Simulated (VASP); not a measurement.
Set up this calculation in VASP 6.6.1, as the native input.

* Task: relaxation of cell and atoms
* Functional: PBE
* Potentials or basis: VASP PAW PBE potentials, release 64 (K_sv, Ta_pv, O)
* Cutoff: 600 eV
* k mesh: 2 × 2 × 3
* Occupations: gaussian, width 0.15 eV
* Spin: no spin polarisation
* Dipole correction: no
* Further INCAR settings: ALGO = Normal; EDIFF = 1e-07; IBRION = 2; EDIFFG = -0.08; NSW = 36; ISIF = 3

The structure of K3TaO3 lies in POSCAR:

```
K3TaO3
1.0
    6.3544578200      0.0000000000      0.0000000000
   -3.1772289100      5.5031219000      0.0000000000
    0.0000000000      0.0000000000      5.1284649800
K Ta O
3 1 3
Direct
    0.5000000000      0.0000000000      0.5000000000
    0.0000000000      0.5000000000      0.5000000000
    0.5000000000      0.5000000000      0.5000000000
    0.0000000000      0.0000000000      0.5000000000
    0.5000000000      0.0000000000      0.0000000000
    0.0000000000      0.5000000000      0.0000000000
    0.5000000000      0.5000000000      0.0000000000
```

The cell was built from a structure type or drawn by symmetry, and may not be a known phase.

These files were run (other wordings do the same):

INCAR

```
SYSTEM = K3TaO3
PREC = Accurate ; ENCUT = 600
EDIFF = 1E-7 ; ISMEAR = 0
SIGMA = 0.15 ; LREAL = .False.
LASPH = .True. ; NELM = 60
ALGO = Normal ; ISIF = 3
LWAVE = .False. ; LCHARG = .False.
GGA = PE ; IBRION = 2
NSW = 36 ; EDIFFG = -0.08
```

KPOINTS

```
regular mesh
0
Gamma
  2 2 3
  0 0 0
```

Potentials or basis: VASP PAW PBE potentials, release 64 (K_sv, Ta_pv, O).

Launch:

```bash
$ cat potpaw_PBE.64/K_sv/POTCAR potpaw_PBE.64/Ta_pv/POTCAR potpaw_PBE.64/O/POTCAR > POTCAR
$ mpirun -np 1 vasp_std > vasp.out
```

Results of the run:

The relaxed volume is 32.84 Å³/atom and the relaxed cell is a = 7.725 Å, b = 7.725 Å, c = 4.448 Å, α = 90.00°, β = 90.00°, γ = 120.00°. The space group after relaxing (to 0.1 Å) is P6/mmm (No. 191). The energy gained by relaxing is 231.3 meV/atom, the ionic steps are 11 and the pressure after relaxing is 0.0 GPa. The band gap on the k mesh is zero (bands 28 and 29 overlap by 0.19 eV).

Caveat: the k points lie up to 0.47 Å⁻¹ apart in the final cell; the volume moved by over 15 % at a fixed basis, so the end points are rough; spin-orbit coupling is left out, which moves the levels of the heavy elements.

Wall time 11 min on 1 thread of Intel(R) Xeon(R) 6975P-C (Granite Rapids), on a shared host, peak memory 0.37 GiB.

Refining the calculation:

There is a warning in the output of the VASP run above:

```
Your highest band is occupied at some k-points! Unless you are
performing a calculation for an insulator or semiconductor, without
unoccupied bands, you have included TOO FEW BANDS!! Please increase
the parameter NBANDS in file INCAR to ensure that the highest band
is unoccupied at all k-points. It is always recommended to include
a few unoccupied bands to accelerate the convergence of
molecular-dynamics runs (even for insulators or semiconductors),
since the presence of unoccupied bands improves wavefunction
prediction and helps to suppress 'band-crossings'.
```

With 33 bands the highest one wasn't always empty. A run without an empty band can't tell whether further states should be occupied, and if they should, its results are off.

The run was repeated with this line in the INCAR, and nothing else changed:

```
NBANDS = 47
```

The warning no longer appears.

|  | first run | second run |
| --- | --- | --- |
| relaxed volume per atom (Å³) | 32.84 | 32.86 |
| relaxed length of the first cell vector (Å) | 7.725 | 7.727 |
| relaxed length of the third cell vector (Å) | 4.448 | 4.448 |

Here the values hardly move, which could only be known by checking.

Both runs used VASP 6.6.1, the later one in a build with local bug fixes. The second took 11 min on one core of an Intel Xeon 6975P-C, on a shared host.
